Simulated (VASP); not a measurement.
Crystal: TiSi6Mo.

```
Ti Si Mo
1.0
     5.09845    0.00000    0.00000
     0.00000    5.09845    0.00000
     0.00000    0.00000    5.09845
Ti Si Mo
1 6 1
Direct
  0.00000 0.00000 0.00000
  0.66998 0.00000 0.00000
  0.33002 0.00000 0.00000
  0.00000 0.66998 0.00000
  0.00000 0.33002 0.00000
  0.00000 0.00000 0.66998
  0.00000 0.00000 0.33002
  0.50000 0.50000 0.50000
```

The cell was generated, and may not be a known phase.

| Property | Result |
| --- | --- |
| Program | VASP 6.6.1 |
| Task | relaxation of cell and atoms |
| Functional | PBE |
| Potentials or basis | VASP PAW PBE potentials, release 64 (Ti_sv, Si, Mo_sv) |
| Cutoff | 500 eV |
| k mesh | 3 × 3 × 3 |
| Occupations | gaussian, width 0.2 eV |
| Spin | no spin polarisation |

At the start: pressure 108.6 GPa; volume 16.57 Å³/atom.

Question: How do energy, volume and symmetry change on relaxing?

Answer: Over 7 steps the energy falls by 4198.3 meV/atom and the volume is 40.94 Å³/atom (+147.1 %); space group Pm-3m (No. 221, to 0.1 Å) before and after.

Step by step:
| step | energy change (eV) | largest force (eV/Å) | pressure (GPa) | volume (Å³) |
| --- | --- | --- | --- | --- |
| 1 | 0.0000 | 0.3307 | 108.59 | 132.53 |
| 2 | -28.8088 | 0.8896 | -7.06 | 485.60 |
| 3 | -32.8787 | 2.4613 | 1.90 | 305.65 |
| 4 | -32.9078 | 2.2678 | -0.13 | 327.54 |
| 5 | -32.9450 | 2.3158 | 0.31 | 322.45 |
| 6 | -33.5643 | 0.4917 | 0.14 | 328.41 |
| 7 | -33.5864 | 0.0061 | 0.03 | 327.50 |

Final structure:
```
Ti Si Mo
1.0
     6.89293    0.00000    0.00000
     0.00000    6.89293    0.00000
     0.00000    0.00000    6.89293
Ti Si Mo
1 6 1
Direct
  0.00000 0.00000 0.00000
  0.65957 0.00000 0.00000
  0.34043 0.00000 0.00000
  0.00000 0.65957 0.00000
  0.00000 0.34043 0.00000
  0.00000 0.00000 0.65957
  0.00000 0.00000 0.34043
  0.50000 0.50000 0.50000
```

Caveat: the k points lie up to 0.30 Å⁻¹ apart in the final cell; the volume moved by over 15 % at a fixed basis, so the end points are rough; the highest band isn't always empty, so the run may have too few bands.

The PBE cell relaxation behind this (8 atoms in its input) took 8.9 min of wall time on one MPI rank of Intel Xeon 8481C. The command was `mpirun -np 1 vasp_std > vasp.out`. The host was shared with other jobs.

A closer look at the VASP input:

The output of the VASP run above holds a warning:

```
Your highest band is occupied at some k-points! Unless you are
performing a calculation for an insulator or semiconductor, without
unoccupied bands, you have included TOO FEW BANDS!! Please increase
the parameter NBANDS in file INCAR to ensure that the highest band
is unoccupied at all k-points. It is always recommended to include
a few unoccupied bands to accelerate the convergence of
molecular-dynamics runs (even for insulators or semiconductors),
since the presence of unoccupied bands improves wavefunction
prediction and helps to suppress 'band-crossings'.
```

With 30 bands the highest one wasn't always empty. A run without an empty band can't tell whether further states should be occupied, and if they should, its results are off.

The run was repeated with this line in the INCAR, and nothing else changed:

```
NBANDS = 42
```

The warning no longer appears.

|  | first run | second run |
| --- | --- | --- |
| energy per atom, σ → 0 (eV) | -4.1645 | -4.1704 |
| relaxed length of the first cell vector (Å) | 6.893 | 6.893 |

With the change the energy per atom falls by 0.0059 eV. As far as this setting goes, the second run's values are the better ones. But the second run ends far from its input cell, whose plane waves it kept, so it should be relaxed again from there. The other settings and the input cell are as before, and weren't tested.

Both runs used VASP 6.6.1, the later one in a build with local bug fixes that don't change this comparison. The second took 249 s on one core of an Intel Xeon 6975P-C, on a shared host.
